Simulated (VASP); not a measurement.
# I (P6/mmm) in VASP: notebook

The runs below take I through relaxation of cell and atoms, single point, with LDA.

Program: VASP 6.6.1. These are calculated values, not measurements. Logs are shortened: lines on timing, memory, paths and dates and some standing lists are left out, and cuts for length are marked.

**1. The cell of the first run**

Symmetry: P6/mmm, No. 191, hexagonal system. The conventional cell has a = 4.132 Å, b = 4.132 Å, c = 2.562 Å, α = 90.00°, β = 90.00°, γ = 120.00°. I (site symmetry 6/mmm) has 14 I at 2.56 to 2.71 Å within 3.4 Å. Within 3.2 Å of I (site symmetry -6m2) lie 11 I at 2.39 to 2.71 Å.

**2. Relaxation of cell and atoms, LDA, target pressure 290 GPa, at which the enthalpy is minimised**

INCAR

```
PREC = Accurate ; ENCUT = 500
EDIFF = 1E-7 ; ISMEAR = -1
SIGMA = 0.05 ; LREAL = False
LASPH = True ; NELM = 120
ALGO = Normal ; ISIF = 3
LWAVE = False ; LCHARG = False
IBRION = 2 ; NSW = 60
EDIFFG = -0.005 ; PSTRESS = 2900.0
GGA_COMPAT = False ; NELMIN = 4
```

KPOINTS

```
regular mesh
0
Gamma
  9 9 12
```

POSCAR

```
I
1.0
    4.1319517581      0.0000000000      0.0000000000
   -2.0659758790      3.5783751897      0.0000000000
    0.0000000000      0.0000000000      2.5618100900
I
3
Direct
    0.0000000000      0.0000000000      0.0000000000
    0.3333333333      0.6666666667      0.5000000000
    0.6666666667      0.3333333333      0.5000000000
```

Potentials or basis: VASP PAW LDA potentials, release 64 (I).

Started as:

```
$ cat potpaw_LDA.64/I/POTCAR > POTCAR
$ mpirun -np 1 vasp_std > vasp.out
```

OUTCAR:

```text
PREC = Accurate
   ENCUT = 500
   EDIFF = 1E-7
   ISMEAR = -1
   LREAL = False
   LASPH = True
   NELM = 120
   ISIF = 3
   IBRION = 2
   NSW = 60
   EDIFFG = -0.005
   PSTRESS = 2900.0
   NELMIN = 4

 ion  position               nearest neighbor table
   1  0.000  0.000  0.000-   2 2.71   3 2.71   2 2.71   3 2.71   2 2.71   2 2.71   3 2.71   3 2.71
                             3 2.71   3 2.71   2 2.71   2 2.71
   2  0.333  0.667  0.500-   3 2.39   3 2.39   3 2.39   1 2.71   1 2.71   1 2.71   1 2.71   1 2.71
                             1 2.71   3 3.50   3 3.50   3 3.50   3 3.50   3 3.50   3 3.50
   3  0.667  0.333  0.500-   2 2.39   2 2.39   2 2.39   1 2.71   1 2.71   1 2.71   1 2.71   1 2.71
                             1 2.71   2 3.50   2 3.50   2 3.50   2 3.50   2 3.50   2 3.50

  LATTYP: Found a hexagonal cell.
 ALAT       =     4.1319517581
 C/A-ratio  =     0.6200000000

  Lattice vectors:

 A1 = (   4.1319517581,   0.0000000000,   0.0000000000)
 A2 = (  -2.0659758790,   3.5783751897,   0.0000000000)
 A3 = (   0.0000000000,   0.0000000000,   2.5618100900)

Analysis of symmetry for initial positions (statically):
=====================================================================
 Subroutine PRICEL returns:
 Original cell was already a primitive cell.

 Routine SETGRP: Setting up the symmetry group for a
 hexagonal supercell.

 Subroutine GETGRP returns: Found 24 space group operations
 (whereof 24 operations were pure point group operations)
 out of a pool of 24 trial point group operations.

The static configuration has the point symmetry D_6h.

Analysis of symmetry for dynamics (positions and initial velocities):
=====================================================================
 Subroutine PRICEL returns:
 Original cell was already a primitive cell.

 Routine SETGRP: Setting up the symmetry group for a
 hexagonal supercell.

 Subroutine GETGRP returns: Found 24 space group operations
 (whereof 24 operations were pure point group operations)
 out of a pool of 24 trial point group operations.

The dynamic configuration has the point symmetry D_6h.

 Subroutine INISYM returns: Found 24 space group operations
 (whereof 24 operations are pure point group operations),
 and found     1 'primitive' translations

----------------------------------------------------------------------------------------

                                     Primitive cell

  volume of cell :      37.8781

  direct lattice vectors                    reciprocal lattice vectors
     4.131951758  0.000000000  0.000000000     0.242016378  0.139728221  0.000000000
    -2.065975879  3.578375190  0.000000000     0.000000000  0.279456442  0.000000000
     0.000000000  0.000000000  2.561810090     0.000000000  0.000000000  0.390348997

  length of vectors
     4.131951758  4.131951758  2.561810090     0.279456442  0.279456442  0.390348997

  position of ions in fractional coordinates (direct lattice)
     0.000000000  0.000000000  0.000000000
     0.333333333  0.666666667  0.500000000
     0.666666667  0.333333333  0.500000000

  ion indices of the primitive-cell ions
   primitive index   ion index
                 1           1
                 2           2
                 3           3

----------------------------------------------------------------------------------------

 KPOINTS: regular mesh

Automatic generation of k-mesh.
 Grid dimensions read from file:
 generate k-points for:    9    9   12

 Generating k-lattice:

  Cartesian coordinates                     Fractional coordinates (reciprocal lattice)
     0.026890709  0.015525358  0.000000000     0.111111111  0.000000000  0.000000000
     0.000000000  0.031050716  0.000000000     0.000000000  0.111111111  0.000000000
     0.000000000  0.000000000  0.032529083     0.000000000  0.000000000  0.083333333

  Length of vectors
     0.031050716  0.031050716  0.032529083

  Shift w.r.t. Gamma in fractional coordinates (k-lattice)
     0.000000000  0.000000000  0.000000000

 Subroutine IBZKPT returns following result:
 ===========================================

 Found     84 irreducible k-points:

 Following reciprocal coordinates:
            Coordinates               Weight
  0.000000  0.000000  0.000000      1.000000
  0.111111  0.000000  0.000000      6.000000
  0.222222  0.000000  0.000000      6.000000
  0.333333  0.000000  0.000000      6.000000
  0.444444  0.000000  0.000000      6.000000
  0.111111  0.111111  0.000000      6.000000
[... 16 lines left out ...]
  0.333333  0.222222  0.083333     24.000000
  0.333333  0.333333  0.083333      4.000000
 [... further k-points ...]
   k-points           NKPTS =     84   k-points in BZ     NKDIM =     84   number of bands    NBANDS=     14
   number of dos      NEDOS =    301   number of ions     NIONS =      3
   total plane-waves  NPLWV =  18000
   dimension x,y,z NGX =    30 NGY =   30 NGZ =   20
   dimension x,y,z NGXF=    60 NGYF=   60 NGZF=   40
   ions per type =               3
   NGX,Y,Z   is equivalent  to a cutoff of  12.07, 12.07, 12.98 a.u.
   NGXF,Y,Z  is equivalent  to a cutoff of  24.14, 24.14, 25.96 a.u.
 SYSTEM =  unknown system
   PREC   = accura    normal or accurate (medium, high low for compatibility)
   ISTART =      0    job   : 0-new  1-cont  2-samecut
   ICHARG =      2    charge: 1-file 2-atom 10-const
   ISPIN  =      1    spin polarized calculation?
   LNONCOLLINEAR =      F non collinear calculations
   LSORBIT =      F    spin-orbit coupling
   LASPH  =      T    aspherical Exc in radial PAW
   ENCUT  =  500.0 eV  36.75 Ry    6.06 a.u.   7.53  7.53  4.67*2*pi/ulx,y,z
   NELM   =    120;   NELMIN=  4; NELMDL= -5     # of ELM steps
   EDIFF  = 0.1E-06   stopping-criterion for ELM
   LREAL  =      F    real-space projection
   EDIFFG = -.5E-02   stopping-criterion for IOM
   NSW    =     60    number of steps for IOM
   IBRION =      2    ionic relax: 0-MD 1-quasi-New 2-CG
   NFREE  =      1    steps in history (QN), initial steepest desc. (CG)
   ISIF   =      3    stress and relaxation
   ISYM   =      2    0-nonsym 1-usesym 2-fastsym
   POTIM  = 0.5000    time-step for ionic-motion
   TEBEG  =    0.0;   TEEND  =   0.0 temperature during run
   PSTRESS= 2900.0 pullay stress
   NELECT =      21.0000    total number of electrons
   NUPDOWN=      -1.0000    fix difference up-down
   EMIN   =  10.00;   EMAX   =-10.00  energy-range for DOS
   EFERMI =   0.00;   METHOD = LEGACY
   ISMEAR =    -1;   SIGMA  =   0.05  broadening in eV -4-tet -1-fermi 0-gaus
   EFERMI_NEDOS =   21; number of points for ismear=-14 and -15
   IALGO  =     38    algorithm
   IMIX   =      4    mixing-type and parameters
     AMIX     =   0.40;   BMIX     =  1.00
     AMIX_MAG =   1.60;   BMIX_MAG =  1.00
  volume/ion in A,a.u.               =      12.63        85.20
  Fermi-wavevector in a.u.,A,eV,Ry     =   1.344885  2.541465 24.609082  1.808716
  Thomas-Fermi vector in A             =   2.472843
   LORBIT       =      0    0 simple, 1 ext, 2 COOP (PROOUT), +10 PAW based schemes
   GGA     = CA    functional components
   LHFCALC =     F    Hartree Fock is set to
   AEXX    =    0.0000 exact exchange contribution
   IVDW    =     0    specifies the selected vdW correction
   LEPSILON=     F    determine dielectric tensor
   LRPA    =     F    only Hartree local field effects (RPA)
 conjugate gradient relaxation of ions
 non-spin polarized calculation
  energy-cutoff  :      500.00
  volume of cell :       37.88
 maximum number of plane-waves:       976
 NGX is ok and might be reduce to    30

--------------------------------------- Ionic step        1  -------------------------------------------

 number of electron      21.0000001 magnetization

 Free energy of the ion-electron system (eV)
  ---------------------------------------------------
  ext. energy  EPLUGINS =         0.00000000
  ---------------------------------------------------
  free energy    TOTEN  =        18.85328826 eV

  energy without entropy =       18.86555390  energy(sigma->0) =       18.85942108

------------------------ aborting loop because EDIFF is reached ----------------------------------------

  FORCE on cell =-STRESS in cart. coord.  units (eV):
  Direction    XX          YY          ZZ          XY          YZ          ZX
  --------------------------------------------------------------------------------------
  -------------------------------------------------------------------------------------
  Total       76.7455156     76.7455156     65.1662086      0.0000000      0.0000000      0.0000000
  in kB     3246.2020086   3246.2020086   2756.4174362      0.0000000      0.0000000      0.0000000
  external PRESSURE =     182.9404845 kB  Pullay stress =    2900.0000000 kB
[... 100 lines left out ...]
  energy  without entropy=       16.1726495048  energy(sigma->0) =       16.16454458

  enthalpy is  TOTEN    =        87.2577333167 eV   P V=       71.1012936652

[... ionic steps 4 to 11 ...]

--------------------------------------- Ionic step       12  -------------------------------------------

 number of electron      20.9999995 magnetization

------------------------ aborting loop because EDIFF is reached ----------------------------------------
[... 73 lines left out ...]
--------------------------------------- Ionic step       14  -------------------------------------------

 number of electron      20.9999995 magnetization

 Free energy of the ion-electron system (eV)
  ---------------------------------------------------
  ext. energy  EPLUGINS =         0.00000000
  ---------------------------------------------------
  free energy    TOTEN  =        17.45775361 eV

  energy without entropy =       17.47089082  energy(sigma->0) =       17.46432222

 E-fermi :  24.6219     XC(G=0): -14.1375

 val. band max:       24.6169382265   @ k =   0.3333   0.0000   0.3333
 cond. band min:      24.6375682561   @ k =   0.3333   0.2222   0.0000
 fundamental gap:      0.0206300296
 Fermi energy:        24.6218733942

 k-point     1 :       0.0000    0.0000    0.0000
  band No.  band energies     occupation
      1      -1.2645      2.00000
      2       8.9284      2.00000
      3       9.0113      2.00000
      4      11.9070      2.00000
      5      11.9070      2.00000
      6      12.3586      2.00000
      7      12.3586      2.00000
      8      22.8042      2.00000
      9      28.2391      0.00000
     10      30.5526      0.00000
     11      30.5526      0.00000
     12      32.3157      0.00000
     13      32.4727      0.00000
     14      33.1279      0.00000
[... 377 lines left out ...]
      1       2.8456      2.00000
      2       2.8456      2.00000
      3       3.1672      2.00000
      4      14.9097      2.00000
      5      15.3960      2.00000
      6      15.3960      2.00000
      7      23.6470      2.00000
      8      23.6470      2.00000
      9      24.7866      0.07157
     10      24.9157      0.00559
     11      25.4748      0.00000
     12      25.4748      0.00000
     13      29.5349      0.00000
     14      29.5917      0.00000

 [... further k-points ...]

------------------------ aborting loop because EDIFF is reached ----------------------------------------

  FORCE on cell =-STRESS in cart. coord.  units (eV):
  Direction    XX          YY          ZZ          XY          YZ          ZX
  --------------------------------------------------------------------------------------
  -------------------------------------------------------------------------------------
  Total       69.7179059     69.7179059     69.7237778      0.0000000      0.0000000      0.0000000
  in kB     2899.7969183   2899.7969181   2900.0411470      0.0000001      0.0000000      0.0000000
  external PRESSURE =      -0.1216722 kB  Pullay stress =    2900.0000000 kB
[... 22 lines left out ...]
  energy  without entropy=       17.4708908212  energy(sigma->0) =       17.46432222

  enthalpy is  TOTEN    =        87.1805421177 eV   P V=       69.7227885075

 reached required accuracy - stopping structural energy minimisation
```

Wall time 3.7 min (1 thread of Intel Xeon 8481C, shared host); peak memory 0.17 GiB.

Results:

```yaml
Free_energy: 17.4578 eV
Relaxed_volume: 12.84 Å³/atom
Relaxed_cell: a = 4.236 Å, b = 4.236 Å, c = 2.479 Å, α = 90.00°, β = 90.00°, γ = 120.00°
Space_group_after_relaxing_to_0.1_Å: P6/mmm (No. 191)
Energy_change_on_relaxing_the_run_minimises_the_enthalpy: -465.2 meV/atom
Ionic_steps: 14
Pressure_after_relaxing: 290.0 GPa
```

The path:
| step | energy change (eV) | largest force (eV/Å) | pressure (GPa) | volume (Å³) |
| --- | --- | --- | --- | --- |
| 1 | 0.0000 | 0.0000 | 308.29 | 37.88 |
| 2 | -10.4331 | 0.0000 | 170.64 | 45.86 |
| 3 | -2.6968 | 0.0000 | 271.04 | 39.28 |
| 4 | -2.2792 | 0.0000 | 276.75 | 39.05 |
| 5 | 4.3138 | 0.0000 | 367.74 | 36.24 |
| 6 | -1.4468 | 0.0000 | 289.11 | 38.55 |
| 7 | -1.3446 | 0.0000 | 290.62 | 38.49 |
| 8 | -1.1628 | 0.0000 | 293.25 | 38.39 |
| 9 | -1.2303 | 0.0000 | 292.28 | 38.43 |
| 10 | -1.2077 | 0.0000 | 292.60 | 38.42 |
| 11 | -2.1533 | 0.0000 | 279.28 | 38.96 |
| 12 | -1.3443 | 0.0000 | 290.71 | 38.49 |
| 13 | -1.5925 | 0.0000 | 287.19 | 38.63 |
| 14 | -1.3955 | 0.0000 | 289.99 | 38.52 |

Final structure:
```
I
1.0
     4.23601    0.00000    0.00000
    -2.11800    3.66849    0.00000
     0.00000    0.00000    2.47881
I
3
Direct
  0.00000 0.00000 0.00000
  0.33333 0.66667 0.50000
  0.66667 0.33333 0.50000
```

Levels at points of the mesh, in eV from the Fermi level:
```csv
k point,band 9,band 10,band 11,band 12,band 13,band 14
"(0.00, 0.00, 0.00)",3.62,5.93,5.93,7.69,7.85,8.51
"(0.00, 0.00, 0.50)",-6.41,-6.41,-4.99,-4.99,-2.00,-2.00
```

Caveat: the cell is relaxed towards a set pressure, so the run minimises the enthalpy, not the energy; the highest band isn't always empty, so the run may have too few bands; spin-orbit coupling is left out, which moves the levels of the heavy elements.

**3. Single point, LDA**

This run uses another cell than the first one, of 12.83 Å³/atom.

INCAR

```
SYSTEM = I
ALGO     = Normal         ! electronic algorithm
EDIFF    = 1E-6           ! SCF threshold, eV
ENCUT    = 500            ! plane-wave cutoff, eV
GGA      = CA             ! functional
GGA_COMPAT= .False.      
ISIF     = 2              ! what is computed and relaxed
ISMEAR   = -1             ! smearing method
LASPH    = .True.         ! aspherical terms in the spheres
LCHARG   = .False.        ! write CHGCAR
LREAL    = .False.        ! projectors in reciprocal space
LWAVE    = .False.        ! write WAVECAR
NBANDS   = 18             ! bands
NELM     = 120            ! most SCF steps
PREC     = Accurate       ! precision mode
SIGMA    = 0.05           ! smearing width, eV
```

KPOINTS

```
k-points
0
Gamma
  9 9 12
  0 0 0
```

POSCAR

```
I
1.0
    4.2344876389      0.0000000000      0.0000000000
   -2.1172438194      3.6671738673      0.0000000000
    0.0000000000      0.0000000000      2.4781436714
I
3
Direct
    0.0000000000      0.0000000000      0.0000000000
    0.3333333333      0.6666666667      0.5000000000
    0.6666666667      0.3333333333      0.5000000000
```

Potentials or basis: VASP PAW LDA potentials, release 64 (I).

Started as:

```
$ cat potpaw_LDA.64/I/POTCAR > POTCAR
$ mpirun -np 1 vasp_std > vasp.out
```

It took 20 s on 1 thread of Intel Xeon 8481C, shared host; peak memory 0.17 GiB.

It converged, with:

| Item | Value |
| --- | --- |
| Free energy | 17.5264 eV |
| Pressure | 291.0 GPa |
| Band gap on the k mesh | zero (an odd number of electrons rules out a gap without spin polarisation) |

Levels at points of the mesh, in eV from the Fermi level:
```tsv
k point	band 9	band 10	band 11	band 12	band 13	band 14
(0.00, 0.00, 0.00)	3.61	5.94	5.94	7.70	7.86	8.50
(0.00, 0.00, 0.50)	-6.42	-6.42	-5.00	-5.00	-2.01	-2.01
```

Caveat: the cell stands under pressure; spin-orbit coupling is left out, which moves the levels of the heavy elements; an odd number of electrons without spin polarisation forces a metal; a magnetic or distorted state may lie lower.

Follow-up:

There is a warning in the output of one of the VASP runs behind these results (I, LDA, 9×9×12 mesh):

```
Your highest band is occupied at some k-points! Unless you are
performing a calculation for an insulator or semiconductor, without
unoccupied bands, you have included TOO FEW BANDS!! Please increase
the parameter NBANDS in file INCAR to ensure that the highest band
is unoccupied at all k-points. It is always recommended to include
a few unoccupied bands to accelerate the convergence of
molecular-dynamics runs (even for insulators or semiconductors),
since the presence of unoccupied bands improves wavefunction
prediction and helps to suppress 'band-crossings'.
```

With 14 bands the highest one wasn't always empty. A run without an empty band can't tell whether further states should be occupied, and if they should, its results are off.

So the calculation was run again with this line in the INCAR, and nothing else changed:

```
NBANDS = 20
```

The warning no longer appears.

|  | first run | second run |
| --- | --- | --- |
| energy per atom, σ → 0 (eV) | 5.8214 | 5.8215 |
| relaxed volume per atom (Å³) | 12.84 | 12.84 |
| relaxed length of the first cell vector (Å) | 4.236 | 4.236 |
| relaxed length of the third cell vector (Å) | 2.479 | 2.479 |

Here the values hardly move, which could only be known by checking.

Both runs used VASP 6.6.1, the later one in a build with local bug fixes. The second took 143 s on one core of an Intel Xeon 6975P-C, on a shared host.
